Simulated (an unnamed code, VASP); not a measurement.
**Cross-check of W2SeS3 between VASP and the unnamed code**

Aim: how closely do two programs agree when they are given the same cell, functional and k mesh? The cell is generated by rule, not measured, and may not be a known phase. The cell is taken from a series of runs on this material, whose earlier steps may have relaxed, scaled, displaced or heated it; both programs get it as it stands.

Main program and level: unnamed code; plane waves, with VASP 6.6.1 beside it; PBEsol.

The structure was built from a prototype and need not be the compound's stable phase.

## (1) The structure

The structure is trigonal, space group P3m1 (No. 156). Conventional cell: a = 3.149 Å, b = 3.149 Å, c = 11.891 Å, α = 90.00°, β = 90.00°, γ = 120.00°. Nearest to W lie 6 S at 2.39 to 2.40 Å. Nearest to W lie 3 S at 2.39 Å and 3 Se at 2.50 Å. Nearest to S lie 3 W at 2.39 Å. Nearest to S lie 3 W at 2.40 Å. Se has 3 W at 2.50 Å nearest. It derives from S1Se1W1. Farther neighbours and most contacts between anions are not listed.

As a file:

```cif
data_structure
_symmetry_space_group_name_H-M 'P3m1'
_symmetry_Int_Tables_number 156
_cell_length_a 3.1485
_cell_length_b 3.1485
_cell_length_c 11.8906
_cell_angle_alpha 90.000
_cell_angle_beta 90.000
_cell_angle_gamma 120.000
_cell_volume 102.08
loop_
_atom_site_label
_atom_site_type_symbol
_atom_site_symmetry_multiplicity
_atom_site_Wyckoff_symbol
_atom_site_fract_x
_atom_site_fract_y
_atom_site_fract_z
_atom_site_occupancy
W1 W 1 b 0.33333 0.66667 0.24427 1
W2 W 1 a 0.00000 0.00000 0.75672 1
S1 S 1 c 0.66667 0.33333 0.37532 1
S2 S 1 c 0.66667 0.33333 0.11304 1
S3 S 1 b 0.33333 0.66667 0.88674 1
Se1 Se 1 b 0.33333 0.66667 0.61194 1
```

## (2) VASP: G0W0 gap, PBEsol

Quasiparticle shifts depend on high empty states and on the cores, so they are the hardest test of two PAW sets.

Lines of VASP's logs that name or quote its potential files are left out.

The run reads the wave functions of an earlier VASP run, which isn't shown here.

INCAR

```
SYSTEM = W2SeS3
PREC = Accurate
ENCUT = 340
ISMEAR = 0
SIGMA = 0.01
LREAL = .FALSE.
GGA = PS
NBANDS = 144
LASPH = .TRUE.
ALGO = EVGW0
NELMGW = 1
ENCUTGW = 60
NOMEGA = 64
PRECFOCK = Fast
NBANDSGW = 48
LWAVE = .FALSE.
LCHARG = .FALSE.
```

POSCAR

```
W2SeS3
1.0
    3.1485037122      0.0000000000      0.0000000000
   -1.5742518561      2.7266841987      0.0000000000
    0.0000000000      0.0000000000     11.8906126221
W S Se
2 3 1
Direct
    0.3333333333      0.6666666667      0.2442657394
    0.0000000000      0.0000000000      0.7567213129
    0.6666666667      0.3333333333      0.3753229058
    0.6666666667      0.3333333333      0.1130437893
    0.3333333333      0.6666666667      0.8867353237
    0.3333333333      0.6666666667      0.6119396598
```

KPOINTS

```
Automatic mesh
0
Gamma
9 9 2
0 0 0
```

Potentials, in the order of the species: W_sv_GW, S_GW and Se_GW (PBE family, release 64).

Command:

```console
$ mpirun -np 16 vasp_std
```

Numbers of over 12 decimals in the logs are rounded to 6 here.

Output:

```text
[banner, memory and clock lines left out]
running   16 mpi-ranks, on    1 nodes
 distrk:  each k-point on   16 cores,    1 groups
 distr:  one band on    1 cores,   16 groups

 POSCAR found type information on POSCAR W S Se
 POSCAR found :  3 types and       6 ions
|                                                                             |
|           W    W    AA    RRRRR   N    N  II  N    N   GGGG   !!!           |
|           W    W   A  A   R    R  NN   N  II  NN   N  G    G  !!!           |
|           W    W  A    A  R    R  N N  N  II  N N  N  G       !!!           |
|           W WW W  AAAAAA  RRRRR   N  N N  II  N  N N  G  GGG   !            |
|           WW  WW  A    A  R   R   N   NN  II  N   NN  G    G                |
|           W    W  A    A  R    R  N    N  II  N    N   GGGG   !!!           |
|                                                                             |
|     For optimal performance we recommend to set                             |
|       NCORE = 2 up to number-of-cores-per-socket                            |
|     NCORE specifies how many cores store one orbital (NPAR=cpu/NCORE).      |
|     This setting can greatly improve the performance of VASP for DFT.       |
|     The default, NCORE=1 might be grossly inefficient on modern             |
|     multi-core architectures or massively parallel machines. Do your [...]  |
|     Unfortunately you need to use the default for GW and RPA                |
|     calculations (for HF NCORE is supported but not extensively tested      |
|     yet).                                                                   |
|                                                                             |

|                                                                             |
|               ----> ADVICE to this user running VASP <----                  |
|                                                                             |
|     You enforced a specific xc type in the INCAR file but a different       |
|     [... a line on the potential file left out ...]
|     I HOPE YOU KNOW WHAT YOU ARE DOING!                                     |
|                                                                             |

|                                                                             |
|           W    W    AA    RRRRR   N    N  II  N    N   GGGG   !!!           |
|           W    W   A  A   R    R  NN   N  II  NN   N  G    G  !!!           |
|           W    W  A    A  R    R  N N  N  II  N N  N  G       !!!           |
|           W WW W  AAAAAA  RRRRR   N  N N  II  N  N N  G  GGG   !            |
|           WW  WW  A    A  R   R   N   NN  II  N   NN  G    G                |
|           W    W  A    A  R    R  N    N  II  N    N   GGGG   !!!           |
|                                                                             |
|     The default for ENCUTGWSOFT is different in this version of VASP.       |
|     please manually set ENCUTGWSOFT =60 in the INCAR file.                  |
|                                                                             |

 LDA part: xc-table for (Slater+PW92), standard interpolation
 found WAVECAR, reading the header
 POSCAR, INCAR and KPOINTS ok, starting setup
 FFT: planning ... GRIDC
 FFT: planning ... GRID_SOFT
 FFT: planning ... GRID
 reading WAVECAR
 the WAVECAR file was read successfully
 initial charge from wavefunction

 The Fermi energy was updated, please check that it is located mid-gap
 values below the HOMO (VB) or above the LUMO (CB) will cause erroneous energies
 E-fermi :   9.0155

 calculate exact exchange contribution
 the WAVEDER file was read successfully
|                                                                             |
|           W    W    AA    RRRRR   N    N  II  N    N   GGGG   !!!           |
|           W    W   A  A   R    R  NN   N  II  NN   N  G    G  !!!           |
|           W    W  A    A  R    R  N N  N  II  N N  N  G       !!!           |
|           W WW W  AAAAAA  RRRRR   N  N N  II  N  N N  G  GGG   !            |
|           WW  WW  A    A  R   R   N   NN  II  N   NN  G    G                |
|           W    W  A    A  R    R  N    N  II  N    N   GGGG   !!!           |
|                                                                             |
|     Automatic setting of frequency mesh for GW failed. Frequency mesh       |
|     properly not suitable for determining QP energies. Consider             |
|     increasing number of kpoints.                                           |
|                                                                             |

energies w=
    0.000    0.000    0.820    0.000    1.639    0.000    2.454    0.000
    3.263    0.000    4.066    0.000    4.861    0.000    5.647    0.000
    6.424    0.000    7.190    0.000    7.946    0.000    8.691    0.000
    9.426    0.000   10.152    0.000   10.868    0.000   11.576    0.000
   12.276    0.000   12.970    0.000   13.659    0.000   14.344    0.000
   15.025    0.000   15.705    0.000   16.386    0.000   17.067    0.000
   17.752    0.000   18.441    0.000   19.137    0.000   19.842    0.000
   20.557    0.000   21.285    0.000   22.028    0.000   22.789    0.000
   23.571    0.000   24.377    0.000   25.209    0.000   26.073    0.000
   26.973    0.000   27.912    0.000   28.898    0.000   29.937    0.000
   31.035    0.000   32.201    0.000   33.446    0.000   34.780    0.000
   36.218    0.000   37.775    0.000   39.472    0.000   41.333    0.000
   43.385    0.000   45.666    0.000   48.221    0.000   51.105    0.000
   54.393    0.000   58.180    0.000   62.592    0.000   67.803    0.000
   74.052    0.000   81.687    0.000   91.221    0.000  103.459    0.000
  119.724    0.000  142.364    0.000  175.985    0.000  231.014    0.000
 responsefunction array rank=     128
 LDA part: xc-table for (Slater+PW92), standard interpolation

 allocating   4 responsefunctions rank=   128
 shmem allocating  64 responsefunctions rank=   128
 response function shared by NCSHMEM nodes    1
 Doing            4  frequencies on each core in blocks of           64
NQ=   1    0.0000    0.0000    0.0000,
|.........|.........|.........|.........|.........|.........|.........|.........
 performed       1325000 updates of chi_q(r,r)
[... 23 lines left out ...]
 performed      17241000 updates of chi_q(r,r)
 total number of BLAS operations       1502.68 Gflops
NQ=   8    0.3333    0.1111    0.0000,
|.........|.........|.........|.........|.........|.........|.........|.........
 performed      20474000 updates of chi_q(r,r)
 total number of BLAS operations       1810.02 Gflops
NQ=   9    0.4444    0.1111    0.0000,
|.........|.........|.........|.........|.........|.........|.........|.........
 performed      23209000 updates of chi_q(r,r)
 total number of BLAS operations       2084.57 Gflops
NQ=  10    0.2222    0.2222    0.0000,
|.........|.........|.........|.........|.........|.........|.........|.........
 performed      25944000 updates of chi_q(r,r)
 total number of BLAS operations       2349.40 Gflops
NQ=  11    0.3333    0.2222    0.0000,
|.........|.........|.........|.........|.........|.........|.........|.........
 performed      29177000 updates of chi_q(r,r)
 total number of BLAS operations       2709.59 Gflops
NQ=  12    0.3333    0.3333    0.0000,
|.........|.........|.........|.........|.........|.........|.........|.........
 performed      30806000 updates of chi_q(r,r)
 total number of BLAS operations       2897.35 Gflops
NQ=  13    0.0000    0.0000    0.5000,
|.........|.........|.........|.........|.........|.........|.........|.........
 performed      32131000 updates of chi_q(r,r)
 total number of BLAS operations       2979.49 Gflops
NQ=  14    0.1111   -0.0000    0.5000,
|.........|.........|.........|.........|.........|.........|.........|.........
 performed      34618000 updates of chi_q(r,r)
 total number of BLAS operations       3155.29 Gflops
NQ=  15    0.2222    0.0000    0.5000,
|.........|.........|.........|.........|.........|.........|.........|.........
 performed      37105000 updates of chi_q(r,r)
 total number of BLAS operations       3346.38 Gflops
NQ=  16    0.3333    0.0000    0.5000,
|.........|.........|.........|.........|.........|.........|.........|.........
 performed      39592000 updates of chi_q(r,r)
 total number of BLAS operations       3553.38 Gflops
NQ=  17    0.4444    0.0000    0.5000,
|.........|.........|.........|.........|.........|.........|.........|.........
 performed      42079000 updates of chi_q(r,r)
 total number of BLAS operations       3776.93 Gflops
NQ=  18    0.1111    0.1111    0.5000,
|.........|.........|.........|.........|.........|.........|.........|.........
 performed      44814000 updates of chi_q(r,r)
 total number of BLAS operations       4013.66 Gflops
NQ=  19    0.2222    0.1111    0.5000,
|.........|.........|.........|.........|.........|.........|.........|.........
 performed      48047000 updates of chi_q(r,r)
 total number of BLAS operations       4293.45 Gflops
NQ=  20    0.3333    0.1111    0.5000,
|.........|.........|.........|.........|.........|.........|.........|.........
 performed      51280000 updates of chi_q(r,r)
 total number of BLAS operations       4606.45 Gflops
NQ=  21    0.4444    0.1111    0.5000,
|.........|.........|.........|.........|.........|.........|.........|.........
 performed      54015000 updates of chi_q(r,r)
 total number of BLAS operations       4871.28 Gflops
NQ=  22    0.2222    0.2222    0.5000,
|.........|.........|.........|.........|.........|.........|.........|.........
 performed      56750000 updates of chi_q(r,r)
 total number of BLAS operations       5165.79 Gflops
NQ=  23    0.3333    0.2222    0.5000,
|.........|.........|.........|.........|.........|.........|.........|.........
 performed      59983000 updates of chi_q(r,r)
 total number of BLAS operations       5513.87 Gflops
NQ=  24    0.3333    0.3333    0.5000,
|.........|.........|.........|.........|.........|.........|.........|.........
 performed      61612000 updates of chi_q(r,r)
 total number of BLAS operations       5683.34 Gflops
 resolving degeneracies of screened two electron integrals

 calculate QP shifts <psi_nk| G(iteration)W_0 |psi_nk>: iteration 1
 entering main loop
```

Parts of OUTCAR (step 2):

```text
ion  position               nearest neighbor table
   1  0.333  0.667  0.244-   3 2.39   3 2.39   3 2.39   4 2.40   4 2.40   4 2.40
   2  0.000  0.000  0.757-   5 2.39   5 2.39   5 2.39   6 2.50   6 2.50   6 2.50
   3  0.667  0.333  0.375-   1 2.39   1 2.39   1 2.39
   4  0.667  0.333  0.113-   1 2.40   1 2.40   1 2.40
   5  0.333  0.667  0.887-   2 2.39   2 2.39   2 2.39
   6  0.333  0.667  0.612-   2 2.50   2 2.50   2 2.50

  LATTYP: Found a hexagonal cell.
 ALAT       =     3.1485037122
 C/A-ratio  =     3.7765915841

 Subroutine GETGRP returns: Found  6 space group operations
 (whereof  6 operations were pure point group operations)

The static configuration has the point symmetry C_3v.

 Found     24 irreducible k-points:

   k-points           NKPTS =     24   k-points in BZ     NKDIM =    162   number of bands    NBANDS=    144

   dimension x,y,z NGX =    20 NGY =   20 NGZ =   72
   dimension x,y,z NGXF=    40 NGYF=   40 NGZF=  144

   ENCUT  =  340.0 eV  24.99 Ry    5.00 a.u.   4.73  4.73 17.88*2*pi/ulx,y,z

   NELECT =      52.0000    total number of electrons

  energy-cutoff  :      340.00
  volume of cell :      102.08
      direct lattice vectors                 reciprocal lattice vectors
     3.148503712  0.000000000  0.000000000     0.317611187  0.183372904  0.000000000
    -1.574251856  2.726684199  0.000000000     0.000000000  0.366745808  0.000000000
     0.000000000  0.000000000 11.890612622     0.000000000  0.000000000  0.084099956

 k-points in reciprocal lattice and weights: Automatic mesh
   0.00000000  0.00000000  0.00000000       0.006
   0.11111111 -0.00000000  0.00000000       0.037
   0.22222222  0.00000000  0.00000000       0.037
   0.33333333  0.00000000  0.00000000       0.037
   0.44444444  0.00000000  0.00000000       0.037
   0.11111111  0.11111111  0.00000000       0.037
   0.22222222  0.11111111  0.00000000       0.074
   0.33333333  0.11111111  0.00000000       0.074
   0.44444444  0.11111111  0.00000000       0.037
[...]
0.33333333  0.22222222  0.50000000       0.074
   0.33333333  0.33333333  0.50000000       0.012

 E-fermi :   9.0155

 QP shifts <psi_nk| G(iteration)W_0 |psi_nk>: iteration 1
 for sc-GW calculations column KS-energies equals QP-energies in previous step
 and V_xc(KS)=  KS-energies - (<T + V_ion + V_H > + <T+V_H+V_ion>^1  + <V_x>^1)
 k-point   1 :       0.0000    0.0000    0.0000
  band No.  KS-energies  QP-energies   sigma(KS)   V_xc(KS)     V^pw_x(r,r')   Z            occupation Imag(sigma)
    ...
     23       6.9082       7.1666     -14.8301     -15.1629     -16.6023       0.7768       2.0000       0.1915
     24       6.9214       7.1163     -13.9778     -14.2297     -15.6036       0.7737       2.0000       0.1995
     25       7.4460       7.5263     -13.8179     -13.9210     -15.8245       0.7790       2.0000       0.1927
     26       8.6510       9.0213     -14.8568     -15.3343     -15.7760       0.7756       2.0000       0.1106
     27      10.5363      11.4303     -13.7961     -14.9474     -10.2888       0.7765       0.0000      -0.2372
     28      10.5363      11.4303     -13.7961     -14.9474     -10.2888       0.7765       0.0000      -0.2372
     29      10.6962      11.5269     -13.8424     -14.9214     -10.5255       0.7699       0.0000      -0.2503
     30      10.6962      11.5269     -13.8424     -14.9214     -10.5255       0.7699       0.0000      -0.2503
    ...

 k-point   2 :       0.1111   -0.0000    0.0000
  band No.  KS-energies  QP-energies   sigma(KS)   V_xc(KS)     V^pw_x(r,r')   Z            occupation Imag(sigma)
    ...
     23       6.6363       6.8631     -14.6418     -14.9341     -16.5373       0.7761       2.0000       0.2081
     24       6.9834       7.2023     -14.1139     -14.3965     -15.6780       0.7743       2.0000       0.1922
     25       7.5069       7.6010     -13.8329     -13.9536     -15.8352       0.7799       2.0000       0.1885
     26       8.1680       8.4872     -14.6136     -15.0252     -15.7773       0.7754       2.0000       0.1350
     27      10.3791      11.1903     -13.6460     -14.6933     -10.3124       0.7746       0.0000      -0.2338
     28      10.4869      11.3893     -13.8383     -14.9970     -10.2521       0.7788       0.0000      -0.2369
     29      10.4902      11.3104     -13.8164     -14.8795     -10.5388       0.7716       0.0000      -0.2388
     30      10.9046      11.8320     -13.9674     -15.1677     -10.3031       0.7727       0.0000      -0.2598
    ...

 k-point   3 :       0.2222    0.0000    0.0000
  band No.  KS-energies  QP-energies   sigma(KS)   V_xc(KS)     V^pw_x(r,r')   Z            occupation Imag(sigma)
    ...
     23       6.4928       6.6647     -14.2906     -14.5123     -16.3858       0.7753       2.0000       0.2295
     24       6.7591       6.9649     -14.1828     -14.4494     -15.9069       0.7722       2.0000       0.2032
     25       6.9228       7.0386     -13.8571     -14.0065     -15.8401       0.7756       2.0000       0.2042
     26       7.2614       7.4628     -14.2369     -14.4976     -15.9748       0.7725       2.0000       0.1943
     27       9.6629      10.4187     -13.3019     -14.2695     -10.0940       0.7811       0.0000      -0.1990
     28      10.1755      11.0077     -14.0282     -15.1056     -10.7260       0.7723       0.0000      -0.2283
     29      10.7270      11.6388     -13.9294     -15.0996     -10.2508       0.7793       0.0000      -0.2470
     30      10.8265      11.6800     -13.9574     -15.0602     -10.4898       0.7739       0.0000      -0.2511
    ...

 k-point   4 :       0.3333    0.0000    0.0000
  band No.  KS-energies  QP-energies   sigma(KS)   V_xc(KS)     V^pw_x(r,r')   Z            occupation Imag(sigma)
    ...
     23       6.2616       6.4137     -13.9212     -14.1181     -15.8620       0.7728       2.0000       0.2309
     24       6.3449       6.4132     -13.8020     -13.8903     -16.0406       0.7730       2.0000       0.2372
     25       6.7554       6.9192     -14.0285     -14.2407     -15.9413       0.7721       2.0000       0.2224
     26       6.9202       7.0353     -13.9306     -14.0784     -16.0311       0.7786       2.0000       0.2104
     27       9.9081      10.7061     -13.6990     -14.7252     -10.2608       0.7776       0.0000      -0.2203
     28      10.2034      11.1153     -14.7488     -15.9341     -11.1833       0.7693       0.0000      -0.2473
     29      10.7355      11.6429     -14.7135     -15.8927     -11.1483       0.7695       0.0000      -0.2552
     30      10.9095      11.7824     -14.0146     -15.1415     -10.3145       0.7746       0.0000      -0.2694
    ...

[... 4 further parts left out ...]
```

## A fault in the set-up: too few frequencies

Before these numbers are used, one warning in the log of VASP's run of step 2 needs an answer:

```text
|     Automatic setting of frequency mesh for GW failed. Frequency mesh       |
|     properly not suitable for determining QP energies. Consider             |
|     increasing number of kpoints.                                           |
```

NOMEGA = 64 has to cover frequencies up to 231 eV, and near 10 eV its points are 0.73 eV apart. Its first step, 0.82 eV, is too large beside a starting gap of 0.73 eV. The warning suggests more k points, but the grid itself can be refined on the same mesh. Unless CSHIFT is set, fewer frequencies also mean a wider broadening of the response, and a wide broadening shifts the quasiparticle levels.

The rerun takes more frequencies, sets the end of the grid's dense part (OMEGAMAX), and fixes CSHIFT so that grid and broadening can be tested one at a time. After a fresh ground state and empty bands, the GW step runs with these changes:

```diff
-NOMEGA = 64
+NOMEGA = 384
+MAXMEM = 1400
+OMEGAMAX = 30
+CSHIFT = 0.2
```

MAXMEM only caps each rank's memory. Started by `mpirun -np 16 vasp_std`, it gives these band edges in OUTCAR:

```text
 k-point   1 :       0.0000    0.0000    0.0000
  band No.  KS-energies  QP-energies   sigma(KS)   V_xc(KS)     V^pw_x(r,r')   Z            occupation Imag(sigma)
    ...
     26       8.6510       9.0377     -14.8317     -15.3343     -15.7760       0.7694       2.0000       0.0167
    ...
 k-point   7 :       0.2222    0.1111    0.0000
  band No.  KS-energies  QP-energies   sigma(KS)   V_xc(KS)     V^pw_x(r,r')   Z            occupation Imag(sigma)
    ...
     27       9.3799      10.0533     -13.4080     -14.2763     -10.2139       0.7755       0.0000      -0.0317
```

One finer run alone wouldn't show convergence, so it is part of a series:

| run | NOMEGA | OMEGAMAX (eV) | CSHIFT (eV) | spacing near 10 eV (eV) | grid warning | gap (eV) |
| --- | --- | --- | --- | --- | --- | --- |
| first run | 64 | default | default | 0.73 | yes | 1.099 |
| the same again | 64 | default | default | 0.73 | yes | 1.099 |
| test | 192 | 30 | 0.4 | 0.30 | no | 1.024 |
| test | 192 | 30 | 0.2 | 0.30 | no | 1.014 |
| rerun | 384 | 30 | 0.2 | 0.15 | no | 1.016 |

Doubling the grid from 192 to 384 points moves the gap by 2 meV, and the warning is gone. Halving the broadening from 0.4 to 0.2 eV moves it by 10 meV. So the frequency integration is now good to about 0.02 eV. The first run was on 16 MPI ranks of Intel Xeon Platinum 8488C (Sapphire Rapids), shared host. The new runs used another build of VASP 6.6.1, on 16 MPI ranks of AMD EPYC (Zen 3) in a virtual machine, shared host.

The quasiparticle gap on this mesh is 1.02 eV, not 1.10 eV: the first grid put it 0.08 eV (8 %) too high. The smallest direct gap goes from 1.99 to 1.91 eV. Anything else that rests on VASP's first quasiparticle levels still carries the first grid's error. Convergence in the bands, the response cutoff and the k mesh is a separate matter, which this test doesn't settle.

[end of part 1 of 2]

[Lines on the potential files, build, host, timing and source positions are cut from VASP's logs without a mark.]

[Logs are printed without paths, hosts, clocks, repeated set-up lines and the standing remarks that a program may print on its own settings, such as how far it seeks lower states.]

[Hosts, paths, dates, database ids (printed as entryN), source tags and the programs' standing remarks are cut or masked in the printed files.]
